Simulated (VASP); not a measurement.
# Si (I4_1/amd) in VASP: G0W0 quasiparticle levels with PBE

Aim: the G0W0 quasiparticle levels of Si with PBE.

Program: VASP 6.6.1. These are calculated values, not measurements. Logs are shortened: lines on timing, memory, paths and dates and some standing lists are left out, and cuts for length are marked.

**1. The cell of the first run**

The structure is tetragonal, space group I4_1/amd (No. 141). The conventional cell has a = 3.850 Å, b = 3.850 Å, c = 5.308 Å, α = 90.00°, β = 90.00°, γ = 90.00°. Si (site symmetry -4m2) has 4 Si at 2.34 Å within 3.1 Å.

**2. G0W0 quasiparticle levels, PBE**

POSCAR reads:

```
Si
1.0
    0.0000000000      2.7221188958      2.6540659234
    2.7221188958      0.0000000000      2.6540659234
    2.7221188958      2.7221188958      0.0000000000
Si
2
Direct
    0.0000000000      0.0000000000      0.0000000000
    0.2500000000      0.2500000000      0.2500000000
```

INCAR.step1 reads:

```
SYSTEM = Si
PREC = Accurate
ENCUT = 500
EDIFF = 1E-8
ISMEAR = 0
SIGMA = 0.01
LREAL = .False.
LASPH = .True.
NELM = 80
ALGO = Normal
LWAVE = .True.
LCHARG = .False.
GGA = PE
```

INCAR.step2 reads:

```
SYSTEM = Si
PREC = Accurate
ENCUT = 500
EDIFF = 1E-8
ISMEAR = 0
SIGMA = 0.01
LREAL = .False.
LASPH = .True.
NELM = 1
ALGO = Exact
LWAVE = .True.
LCHARG = .False.
GGA = PE
NBANDS = 168
LOPTICS = .True.
ISTART = 1
```

INCAR.step3 reads:

```
SYSTEM = Si
PREC = Accurate
ENCUT = 500
EDIFF = 1E-8
ISMEAR = 0
SIGMA = 0.01
LREAL = .False.
LASPH = .True.
ALGO = EVGW0
LWAVE = .False.
LCHARG = .False.
GGA = PE
NELMGW = 1
NBANDS = 168
ENCUTGW = 150.0
NOMEGA = 96
PRECFOCK = Fast
ISTART = 1
NBANDSGW = 12
OMEGAMAX = 30
```

KPOINTS reads:

```
regular mesh
0
Gamma
  4 4 4
  0 0 0
```

Potentials or basis: VASP PAW PBE potentials, release 64 (Si_GW).

Launch:

```
> cat potpaw_PBE.64/Si_GW/POTCAR > POTCAR
> cp INCAR.step1 INCAR
> mpirun -np 1 vasp_std > vasp.out
> cp INCAR.step2 INCAR
> mpirun -np 1 vasp_std > vasp.out
> cp INCAR.step3 INCAR
> mpirun -np 1 vasp_std > vasp.out
```

OUTCAR:

```text
SYSTEM = Si
   PREC = Accurate
   ENCUT = 500
   EDIFF = 1E-8
   ISMEAR = 0
   LREAL = .False.
   LASPH = .True.
   GGA = PE
   NELMGW = 1
   ENCUTGW = 150.0
   PRECFOCK = Fast
   ISTART = 1

 ion  position               nearest neighbor table
   1  0.000  0.000  0.000-   2 2.34   2 2.34   2 2.34   2 2.34
   2  0.250  0.250  0.250-   1 2.34   1 2.34   1 2.34   1 2.34

  LATTYP: Found a body centered tetragonal cell.
 ALAT       =     3.8496574608
 C/A-ratio  =     1.3788582233

  Lattice vectors:

 A1 = (   0.0000000000,  -2.7221188958,  -2.6540659234)
 A2 = (   0.0000000000,   2.7221188958,  -2.6540659234)
 A3 = (   2.7221188958,   0.0000000000,   2.6540659234)

Analysis of symmetry for initial positions (statically):
=====================================================================
 Subroutine PRICEL returns:
 Original cell was already a primitive cell.

 Routine SETGRP: Setting up the symmetry group for a
 body centered tetragonal supercell.

 Subroutine GETGRP returns: Found 16 space group operations
 (whereof  8 operations were pure point group operations)
 out of a pool of 16 trial point group operations.

The static configuration has the point symmetry D_2d.
 The point group associated with its full space group is D_4h.

Analysis of symmetry for dynamics (positions and initial velocities):
=====================================================================
 Subroutine PRICEL returns:
 Original cell was already a primitive cell.

 Routine SETGRP: Setting up the symmetry group for a
 body centered tetragonal supercell.

 Subroutine GETGRP returns: Found 16 space group operations
 (whereof  8 operations were pure point group operations)
 out of a pool of 16 trial point group operations.

The dynamic configuration has the point symmetry D_2d.
 The point group associated with its full space group is D_4h.

 Subroutine INISYM returns: Found 16 space group operations
 (whereof  8 operations are pure point group operations),
 and found     1 'primitive' translations

----------------------------------------------------------------------------------------

                                     Primitive cell

  volume of cell :      39.3329

  direct lattice vectors                    reciprocal lattice vectors
     0.000000000  2.722118896  2.654065923    -0.183680441  0.183680441  0.188390196
     2.722118896  0.000000000  2.654065923     0.183680441 -0.183680441  0.188390196
     2.722118896  2.722118896  0.000000000     0.183680441  0.183680441 -0.188390196

  length of vectors
     3.801841292  3.801841292  3.849657461     0.320886078  0.320886078  0.320886078

  position of ions in fractional coordinates (direct lattice)
     0.000000000  0.000000000  0.000000000
     0.250000000  0.250000000  0.250000000

  ion indices of the primitive-cell ions
   primitive index   ion index
                 1           1
                 2           2

----------------------------------------------------------------------------------------

 KPOINTS: regular mesh

Automatic generation of k-mesh.
 Grid dimensions read from file:
 generate k-points for:    4    4    4

 Generating k-lattice:

  Cartesian coordinates                     Fractional coordinates (reciprocal lattice)
    -0.045920110  0.045920110  0.047097549     0.250000000  0.000000000  0.000000000
     0.045920110 -0.045920110  0.047097549     0.000000000  0.250000000  0.000000000
     0.045920110  0.045920110 -0.047097549    -0.000000000 -0.000000000  0.250000000

  Length of vectors
     0.080221519  0.080221519  0.080221519

  Shift w.r.t. Gamma in fractional coordinates (k-lattice)
     0.000000000  0.000000000  0.000000000

 Subroutine IBZKPT returns following result:
 ===========================================

 Found     13 irreducible k-points:

 Following reciprocal coordinates:
            Coordinates               Weight
  0.000000  0.000000  0.000000      1.000000
  0.250000  0.000000  0.000000      8.000000
  0.500000  0.000000  0.000000      4.000000
  0.250000  0.250000  0.000000      2.000000
  0.500000  0.250000  0.000000      8.000000
 -0.250000  0.250000  0.000000      4.000000
  0.500000  0.500000  0.000000      1.000000
  0.250000  0.000000  0.250000      4.000000
  0.500000  0.000000  0.250000     16.000000
 -0.250000 -0.000000  0.250000      8.000000
 -0.250000  0.500000  0.250000      4.000000
  0.500000  0.000000  0.500000      2.000000
 -0.250000  0.250000  0.500000      2.000000
   k-points           NKPTS =     13   k-points in BZ     NKDIM =     64   number of bands    NBANDS=    168
   number of dos      NEDOS =    301   number of ions     NIONS =      2
   total plane-waves  NPLWV =  21952
   dimension x,y,z NGX =    28 NGY =   28 NGZ =   28
   dimension x,y,z NGXF=    56 NGYF=   56 NGZF=   56
   ions per type =               2
   NGX,Y,Z   is equivalent  to a cutoff of  12.24, 12.24, 12.09 a.u.
   NGXF,Y,Z  is equivalent  to a cutoff of  24.49, 24.49, 24.18 a.u.
 SYSTEM =  Si
   PREC   = accura    normal or accurate (medium, high low for compatibility)
   ISTART =      1    job   : 0-new  1-cont  2-samecut
   ICHARG =      0    charge: 1-file 2-atom 10-const
   ISPIN  =      1    spin polarized calculation?
   LNONCOLLINEAR =      F non collinear calculations
   LSORBIT =      F    spin-orbit coupling
   LASPH  =      T    aspherical Exc in radial PAW
   ENCUT  =  500.0 eV  36.75 Ry    6.06 a.u.   6.93  6.93  7.02*2*pi/ulx,y,z
   NELM   =     60;   NELMIN=  2; NELMDL=  0     # of ELM steps
   EDIFF  = 0.1E-07   stopping-criterion for ELM
   LREAL  =      F    real-space projection
   EDIFFG = 0.1E-06   stopping-criterion for IOM
   NSW    =      0    number of steps for IOM
   IBRION =     -1    ionic relax: 0-MD 1-quasi-New 2-CG
   NFREE  =      0    steps in history (QN), initial steepest desc. (CG)
   ISIF   =      0    stress and relaxation
   ISYM   =      3    0-nonsym 1-usesym 2-fastsym
   POTIM  = 0.5000    time-step for ionic-motion
   TEBEG  =    0.0;   TEEND  =   0.0 temperature during run
   PSTRESS=    0.0 pullay stress
   NELECT =       8.0000    total number of electrons
   NUPDOWN=      -1.0000    fix difference up-down
   EMIN   =  10.00;   EMAX   =-10.00  energy-range for DOS
   EFERMI =   0.00;   METHOD = LEGACY
   ISMEAR =     0;   SIGMA  =   0.01  broadening in eV -4-tet -1-fermi 0-gaus
   EFERMI_NEDOS =   21; number of points for ismear=-14 and -15
   IALGO  =     38    algorithm
   IMIX   =      4    mixing-type and parameters
     AMIX     =   0.40;   BMIX     =  1.00
     AMIX_MAG =   1.60;   BMIX_MAG =  1.00
  volume/ion in A,a.u.               =      19.67       132.72
  Fermi-wavevector in a.u.,A,eV,Ry     =   0.962763  1.819359 12.611420  0.926913
  Thomas-Fermi vector in A             =   2.092250
   LORBIT       =      0    0 simple, 1 ext, 2 COOP (PROOUT), +10 PAW based schemes
   GGA     = PE    functional components
   LHFCALC =     T    Hartree Fock is set to
   PRECFOCK=fast      Normal, Fast or Accurate (Low or Medium for compatibility)
   ENCUT4O =  -1.0   cutoff for four orbital integrals eV
   NKREDX  =     1    reduce k-point grid by
   NKREDY  =     1    reduce k-point grid by
   NKREDZ  =     1    reduce k-point grid by
   AEXX    =    1.0000 exact exchange contribution
   HFSCREEN=    0.0000 screening length (either q_TF or 0.3 A-1)
   HFSCREENC=   0.0000 screening length for correlation (either q_TF or 0.3 A-1)
   ENCUTFOCK=  -1.0 apply spherical cutoff to Coloumb kernel
   IVDW    =     0    specifies the selected vdW correction
   LEPSILON=     F    determine dielectric tensor
   LRPA    =     F    only Hartree local field effects (RPA)
   LRPAFORCE           =     F    calculate RPA forces
   ENCUTGW             = 150.0    cutoff for response function in eV
   ENCUTGWSOFT         = 120.0    soft cutoff for Coulomb kernel in GW response function in eV
   ENCUTLF             =  -1.0    cutoff for local field effects
   NELMGW              =     1    number of iterations in solving QP/BSE equation
   NELMHF              =     1    number of iterations in the inner HF iteration
   NKREDLFX            =     1    NKREDLFY  =   1   NKREDLFZ  =   1
 non-spin polarized calculation
 Gauss-broadening in eV      SIGMA  =   0.01
  energy-cutoff  :      500.00
  volume of cell :       39.33
 maximum number of plane-waves:      1008
  NGX = 16; NGY = 16; NGZ = 16
   NGX = 13   NGY = 13   NGZ = 13
 maximum number of plane-waves:       169

 QP shifts <psi_nk| G(iteration)W_0 |psi_nk>: iteration 1
 for sc-GW calculations column KS-energies equals QP-energies in previous step
 and V_xc(KS)=  KS-energies - (<T + V_ion + V_H > + <T+V_H+V_ion>^1  + <V_x>^1)

 k-point   1 :       0.0000    0.0000    0.0000
  band No.  KS-energies  QP-energies   sigma(KS)   V_xc(KS)     V^pw_x(r,r')   Z            occupation Imag(sigma)

      1      -6.4117      -6.9071     -11.2177     -10.4903     -17.5707       0.6811       2.0000       1.2516
      2       5.6260       5.0887     -12.1909     -11.4840     -13.1207       0.7601       2.0000       0.0455
      3       5.6260       5.0887     -12.1909     -11.4840     -13.1207       0.7601       2.0000       0.0455
      4       5.8002       5.2645     -12.1439     -11.4387     -13.0364       0.7597       2.0000       0.0439
      5       8.1754       8.2897     -10.0073     -10.1584      -5.6322       0.7563       0.0000      -0.1023
      6       8.2682       8.3775      -9.9991     -10.1435      -5.6039       0.7568       0.0000      -0.1031
      7       8.2682       8.3775      -9.9991     -10.1435      -5.6039       0.7568       0.0000      -0.1031
      8       9.2449       9.4760     -10.7560     -11.0644      -5.7773       0.7493       0.0000      -0.1315
      9      13.1660      13.3409      -9.8215     -10.0550      -4.2812       0.7492       0.0000      -0.2441
     10      13.6193      13.7920      -9.8437     -10.0749      -4.1914       0.7469       0.0000      -0.2770
     11      13.7093      13.4695      -8.1251      -7.8138      -2.6361       0.7702       0.0000      -0.3294
     12      16.7303      16.5386      -8.6138      -8.3603      -2.2776       0.7561       0.0000      -0.6180

 k-point   2 :       0.2500    0.0000    0.0000
  band No.  KS-energies  QP-energies   sigma(KS)   V_xc(KS)     V^pw_x(r,r')   Z            occupation Imag(sigma)

      1      -5.5985      -6.0932     -11.3068     -10.5715     -17.3065       0.6728       2.0000       1.1094
      2       1.7151       1.1648     -11.5081     -10.7509     -13.8513       0.7268       2.0000       0.1481
      3       4.8162       4.2739     -11.9497     -11.2316     -13.0894       0.7552       2.0000       0.0524
      4       5.0014       4.4640     -11.9343     -11.2235     -13.0223       0.7559       2.0000       0.0505
      5       7.7467       7.8372     -10.0782     -10.1971      -5.7165       0.7611       0.0000      -0.0971
      6       9.1480       9.2552      -9.9975     -10.1396      -5.3470       0.7548       0.0000      -0.1238
      7       9.2334       9.3467     -10.0754     -10.2258      -5.3913       0.7533       0.0000      -0.1269
      8      12.7113      12.8170     -10.3756     -10.5185      -4.7040       0.7392       0.0000      -0.2680
      9      12.8234      12.9076      -9.6074      -9.7198      -4.0921       0.7488       0.0000      -0.2690
     10      12.9475      13.0175      -9.6183      -9.7119      -4.0514       0.7479       0.0000      -0.2804
     11      14.7461      14.5377      -8.2990      -8.0234      -2.4912       0.7560       0.0000      -0.4066
     12      17.6372      17.5080      -8.9674      -8.7928      -2.6436       0.7400       0.0000      -0.5922
[... 148 lines left out ...]
      1      -2.2494      -2.7523     -11.6191     -10.8943     -16.0896       0.6939       2.0000       0.5642
      2      -2.2494      -2.7523     -11.6191     -10.8943     -16.0896       0.6939       2.0000       0.5642
      3       2.8412       2.2452     -11.5258     -10.7152     -13.4999       0.7353       2.0000       0.0972
      4       2.8412       2.2452     -11.5258     -10.7152     -13.4999       0.7353       2.0000       0.0972
      5       6.4092       6.3785      -9.0753      -9.0356      -5.0737       0.7740       0.0000      -0.0832
      6       6.4092       6.3785      -9.0753      -9.0356      -5.0737       0.7740       0.0000      -0.0832
      7      15.8283      15.9310     -10.6285     -10.7707      -3.7575       0.7224       0.0000      -0.5944
      8      15.8283      15.9310     -10.6285     -10.7707      -3.7575       0.7224       0.0000      -0.5944
      9      16.7931      16.8724     -10.5583     -10.6654      -3.9830       0.7409       0.0000      -0.6258
     10      16.7931      16.8724     -10.5583     -10.6654      -3.9830       0.7409       0.0000      -0.6258
     11      18.1370      18.2323     -10.0971     -10.2263      -3.3546       0.7372       0.0000      -0.7425
     12      18.1370      18.2323     -10.0971     -10.2263      -3.3546       0.7372       0.0000      -0.7425

 k-point  13 :      -0.2500    0.2500    0.5000
  band No.  KS-energies  QP-energies   sigma(KS)   V_xc(KS)     V^pw_x(r,r')   Z            occupation Imag(sigma)

      1      -2.0599      -2.5584     -11.7518     -11.0334     -16.1519       0.6940       2.0000       0.5390
      2      -2.0599      -2.5584     -11.7518     -11.0334     -16.1519       0.6940       2.0000       0.5390
      3       1.7325       1.1467     -10.8362     -10.0368     -12.9890       0.7329       2.0000       0.1322
      4       1.7325       1.1467     -10.8362     -10.0368     -12.9890       0.7329       2.0000       0.1322
      5      10.1432      10.1242      -9.7290      -9.7038      -4.9478       0.7576       0.0000      -0.1455
      6      10.1432      10.1242      -9.7290      -9.7038      -4.9478       0.7576       0.0000      -0.1455
      7      10.9676      11.0937     -10.0240     -10.1941      -4.6663       0.7411       0.0000      -0.1993
      8      10.9676      11.0937     -10.0240     -10.1941      -4.6663       0.7411       0.0000      -0.1993
      9      16.0466      16.1451     -10.6133     -10.7482      -3.9363       0.7307       0.0000      -0.5854
     10      16.0466      16.1451     -10.6133     -10.7482      -3.9363       0.7307       0.0000      -0.5854
     11      18.5420      18.6501     -10.3335     -10.4807      -3.4276       0.7343       0.0000      -0.7770
     12      18.5420      18.6501     -10.3335     -10.4807      -3.4276       0.7343       0.0000      -0.7770
```

Run time: 95 s. Hardware: 1 thread of Intel Xeon 6975P-C (Granite Rapids), shared host; peak memory 0.45 GiB.

Results:

```
Quasiparticle gap                                   : 0.91 eV
Least direct quasiparticle gap                      : 3.03 eV
Band gap of the starting levels on the mesh         : 0.40 eV
Least direct gap of the starting levels on the mesh : 2.38 eV
```

Caveat: the k points lie up to 0.50 Å⁻¹ apart; screening cutoff and mesh are small and nothing is extrapolated, so the quasiparticle values aren't converged.

A second look at the settings:

There is a warning in the output of the VASP run above:

```
Automatic setting of frequency mesh for GW failed. Frequency mesh
properly not suitable for determining QP energies. Consider
increasing number of kpoints.
```

The frequency grid, with NOMEGA = 96 and OMEGAMAX = 30, is too coarse for a Kohn–Sham gap of 0.40 eV. The warning speaks of k-points, but it appears when OMEGAMAX/NOMEGA is more than about half the Kohn–Sham gap, and a denser frequency grid ends it on the same k mesh.

The run was repeated with this line in the INCAR, all else as before:

```
NOMEGA = 192
```

The warning no longer appears. A third run, with NOMEGA = 288, tests whether that is enough.

|  | first run | second run | third run |
| --- | --- | --- | --- |
| quasiparticle gap (eV) | 0.91 | 0.90 | 0.90 |
| least direct quasiparticle gap (eV) | 3.03 | 3.02 | 3.01 |

Here the coarse grid did little harm: the three values of the gap lie within 0.01 eV, and those of the direct gap within 0.02 eV. That could only be known by checking. The k mesh, the bands and the response cutoff are unchanged, so this says nothing about their convergence.

All runs used VASP 6.6.1, the later ones in a build with local bug fixes that don't change this comparison. The second took 135 s on one core of an Intel Xeon 6975P-C, on a shared host.
